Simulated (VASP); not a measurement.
# Lu: the relaxed cell at several levels of theory, part 2 of 2

Which functional gives which lattice for Lu? The starting structure is a measured crystal structure from the Crystallography Open Database. The first relaxation on each setting starts from this cell expanded by 3 % in volume.

VASP 6.6.1.

Results so far: PBEsol 27.84 Å³ an atom; LDA 26.47 Å³ an atom; PBEsol + D3(BJ) 26.52 Å³ an atom.

## 6. Relaxation with r2SCAN

Level of this step: r2SCAN, 4f electrons in the core; plane waves and PAW (Lu_3) (VASP).

r2SCAN adds the kinetic-energy density, costs more than a GGA and is run with LASPH. This run starts from the cell of an earlier relaxation, which isn't shown; the restart sets up the plane waves anew.

INCAR reads:

```
SYSTEM = Lu
PREC = Accurate
ENCUT = 450
EDIFF = 1E-06
NELM = 100
ISMEAR = 1
SIGMA = 0.15
LREAL = .FALSE.
ALGO = Normal
METAGGA = R2SCAN
LASPH = .TRUE.
NBANDS = 15
LORBIT = 11
LWAVE = .FALSE.
LCHARG = .FALSE.
KPAR = 4
IBRION = 2
NSW = 50
ISIF = 3
EDIFFG = -0.006
```

POSCAR reads:

```
Lu
1.0
    3.5152544607      0.0000000000      0.0000000000
   -1.7576272304      3.0442996638      0.0000000000
    0.0000000000      0.0000000000      5.4713287786
Lu
2
Direct
    0.6666666667      0.3333333333      0.7500000000
    0.3333333333      0.6666666667      0.2500000000
```

KPOINTS reads:

```
Automatic mesh
0
Gamma
15 15 8
0 0 0
```

Potentials, in the order of the species: Lu_3 (PBE family, release 64).

Launch:

```console
$ mpirun -np 4 vasp_std
```

Numbers of over 12 decimals in the logs are rounded to 6 here.

Log:

```text
[banner, memory and clock lines left out]
running    4 mpi-ranks, on    1 nodes
[...]
[... a notice as in an earlier step ...]

 LDA part: xc-table for (None), standard interpolation
 POSCAR, INCAR and KPOINTS ok, starting setup
[...]
entering main loop
       N       E                     dE             d eps       ncg     rms          rms(c)
DAV:   1    -0.231081402259E+02   -0.23108E+02   -0.82640E+03  6654   0.121E+03
DAV:   2    -0.758908667113E+02   -0.52783E+02   -0.51439E+02  7159   0.638E+02
DAV:   3    -0.777220343560E+02   -0.18312E+01   -0.18021E+01  5574   0.600E+01
DAV:   4    -0.778196710783E+02   -0.97637E-01   -0.95975E-01  7182   0.812E+00
[...]
DAV:  11    -0.761671751070E+02   -0.10099E-01   -0.94435E-06  6972   0.604E-02    0.425E-02
DAV:  12    -0.761570301354E+02    0.10145E-01   -0.24797E-01  3298   0.649E-02    0.336E-03
DAV:  13    -0.761570295586E+02    0.57679E-06   -0.19342E-07  4671   0.181E-02
   1 F= -.76157030E+02 E0= -.76156556E+02  d E =-.761570E+02
[...]
reached required accuracy - stopping structural energy minimisation
```

It took 92 s on 4 MPI ranks of AMD EPYC 7R43, shared host; peak memory 0.77 GiB.

From OUTCAR (step 6):

```text
  Total        0.0057585      0.0057585      0.0027499     -0.0000000      0.0000000      0.0000000
  in kB        0.1575736      0.1575736      0.0752474     -0.0000000      0.0000000      0.0000000
  external PRESSURE =       0.1301315 kB  Pullay stress =       0.0000000 kB

 POSITION                                       TOTAL-FORCE (eV/Angst)
 -----------------------------------------------------------------------------------
      1.75763      1.01477      4.10350         0.000000      0.000000      0.000000
     -0.00000      2.02953      1.36783        -0.000000     -0.000000      0.000000
 -----------------------------------------------------------------------------------
    total drift:                               -0.000000      0.000000     -0.000000

  FREE ENERGIE OF THE ION-ELECTRON SYSTEM (eV)
  ---------------------------------------------------
  free  energy   TOTEN  =       -76.1570295586 eV

  energy  without entropy=      -76.1556088728  energy(sigma->0) =      -76.15655600

[... 2 parts as in an earlier step ...]

[... 2 further parts left out ...]
[key lines of the parts left out:]
E-fermi :   2.6977
```

With r2SCAN the relaxed cell holds 29.276 Å³ an atom, -0.75 % against the measured cell, with a = 3.515 Å and c = 5.471 Å. That is +5.17 % from PBEsol.

## 7. Relaxation with r2SCAN + rVV10

rVV10 adds a nonlocal correlation energy for dispersion. This run starts from the cell of an earlier relaxation, which isn't shown; the restart sets up the plane waves anew.

INCAR: that of step 6 with these lines changed.

```diff
@@ -10,2 +10,6 @@
 METAGGA = R2SCAN
+LUSE_VDW = .TRUE.
+IVDW_NL = 2
+BPARAM = 11.95
+CPARAM = 0.0093
 LASPH = .TRUE.
```

POSCAR reads:

```
Lu
1.0
    3.5021438151      0.0000000000      0.0000000000
   -1.7510719075      3.0329455116      0.0000000000
    0.0000000000      0.0000000000      5.4468653624
Lu
2
Direct
    0.6666666667      0.3333333333      0.7500000000
    0.3333333333      0.6666666667      0.2500000000
```

KPOINTS is that of step 6.

Launch:

```console
$ mpirun -np 4 vasp_std
```

Log:

```text
[banner, memory and clock lines left out]
running    4 mpi-ranks, on    1 nodes
[...]
|                                                                             |
|               ----> ADVICE to this user running VASP <----                  |
|                                                                             |
|     You have switched on vdW-DFT.                                           |
|     This routine was written and supplied by Jiri Klimes. We recommend      |
|     that you carefully read and cite the following publications:            |
|       J. Klimes, D.R. Bowler, A. Michelides                                 |
|          J. Phys.: Cond Matt. 22 022201 (2010)                              |
|       J. Klimes, D.R. Bowler, A. Michelides                                 |
|          Phys. Rev. B. 83, 195131 (2011)                                    |
|     and references therein.                                                 |
|                                                                             |

[...]
DAV:  11    -0.756771899313E+02    0.41304E-04   -0.95519E-06  6950   0.604E-02    0.453E-03
Total rVV10 correction in eV:      0.4779488    23.1129277
Total rVV10 correction in eV:      0.4779488    23.1129277
Total rVV10 correction in eV:      0.4779488    23.1129277
Total rVV10 correction in eV:      0.4779488    23.1129277
DAV:  12    -0.756771879260E+02    0.20054E-05   -0.71686E-07  3314   0.866E-03    0.575E-04
Total rVV10 correction in eV:      0.4779517    23.1129277
Total rVV10 correction in eV:      0.4779517    23.1129277
Total rVV10 correction in eV:      0.4779517    23.1129277
Total rVV10 correction in eV:      0.4779517    23.1129277
DAV:  13    -0.756771883139E+02   -0.38799E-06   -0.60723E-08  4566   0.115E-02
Total rVV10 correction in eV:      0.4779516    23.1129277
Total rVV10 correction in eV:      0.4779516    23.1129277
Total rVV10 correction in eV:      0.4779516    23.1129277
Total rVV10 correction in eV:      0.4779516    23.1129277
Total rVV10 correction in eV:      0.4779518    23.1129277
Total rVV10 correction in eV:      0.4779518    23.1129277
Total rVV10 correction in eV:      0.4779518    23.1129277
Total rVV10 correction in eV:      0.4779518    23.1129277
   1 F= -.75677188E+02 E0= -.75676825E+02  d E =-.756772E+02
[...]
reached required accuracy - stopping structural energy minimisation
```

It took 1.8 min on 4 MPI ranks; peak memory 1.1 GiB; 7 min of CPU time.

OUTCAR, selected parts (step 7):

```text
  Total        0.0068481      0.0068481      0.0048752      0.0000000      0.0000000      0.0000000
  in kB        0.1896424      0.1896424      0.1350077      0.0000000      0.0000000      0.0000000
  external PRESSURE =       0.1714308 kB  Pullay stress =       0.0000000 kB

 POSITION                                       TOTAL-FORCE (eV/Angst)
 -----------------------------------------------------------------------------------
      1.75107      1.01098      4.08515         0.000000     -0.000000      0.000000
     -0.00000      2.02196      1.36172        -0.000000      0.000000      0.000000
 -----------------------------------------------------------------------------------
    total drift:                                0.000000     -0.000000      0.000000

  FREE ENERGIE OF THE ION-ELECTRON SYSTEM (eV)
  ---------------------------------------------------
  free  energy   TOTEN  =       -75.6771883139 eV

  energy  without entropy=      -75.6760994571  energy(sigma->0) =      -75.67682536

[... 2 parts as in an earlier step ...]

[... 2 further parts left out ...]
[key lines of the parts left out:]
E-fermi :   2.7357
```

With r2SCAN + rVV10 the relaxed cell holds 28.928 Å³ an atom, -1.93 % against the measured cell, with a = 3.502 Å and c = 5.447 Å. That is +3.92 % from PBEsol.

## 8. All runs side by side

```tsv
level	ended	volume (Å³/atom)	against the measured cell (%)	a (Å)	c (Å)	pressure left (GPa)	core minutes
PBEsol	converged	27.836	-5.63	3.4606	5.3678	0.02	7.73
LDA	converged	26.475	-10.24	3.4068	5.268	-0.03	9.87
PBE	stopped by VASP	-	-	-	-	-	9.6
PBEsol + D3(BJ)	converged	26.524	-10.08	3.4064	5.279	-0.01	11.0
r2SCAN	converged	29.276	-0.75	3.5153	5.4713	0.01	33.9
r2SCAN + rVV10	converged	28.928	-1.93	3.5021	5.4469	0.02	39.2
```

Core minutes are wall time times ranks, summed over the relaxations behind a row (those for a bulk modulus apart), on shared hosts.

## 9. Outcome

```json
{
 "volume, PBEsol": "27.84 Å³/atom",
 "volume, LDA": "26.47 Å³/atom",
 "volume, PBEsol + D3(BJ)": "26.52 Å³/atom",
 "volume, r2SCAN": "29.28 Å³/atom",
 "volume, r2SCAN + rVV10": "28.93 Å³/atom"
}
```

What this shows: Across 5 levels the volume of Lu spans 10.6 %, from 26.47 Å³ an atom (LDA) to 29.28 Å³ (r2SCAN). Against the measured volume of the starting structure, r2SCAN comes nearest (-0.7 %) and LDA lies farthest (-10.2 %). The measured cell holds zero-point expansion and, unless it was taken cold, thermal expansion, which the runs lack, so small differences decide nothing. Adding D3(BJ) to PBEsol changes the volume by -4.7 %. Adding rVV10 to r2SCAN changes the volume by -1.2 %. LASPH is on in some of these runs and off in others, which adds a little to the differences. All runs keep the symmetry of the start, so they can't find a distortion of lower symmetry. No result to use came from PBE. Further runs on this material are not shown.

[Lines on the potential files, build, host, timing and source positions are cut from VASP's logs without a mark.]

[Logs are printed without paths, hosts, clocks, repeated set-up lines and the standing remarks that a program may print on its own settings, such as how far it seeks lower states.]

[Hosts, paths, dates, database ids (printed as entryN), source tags and the programs' standing remarks are cut or masked in the printed files.]
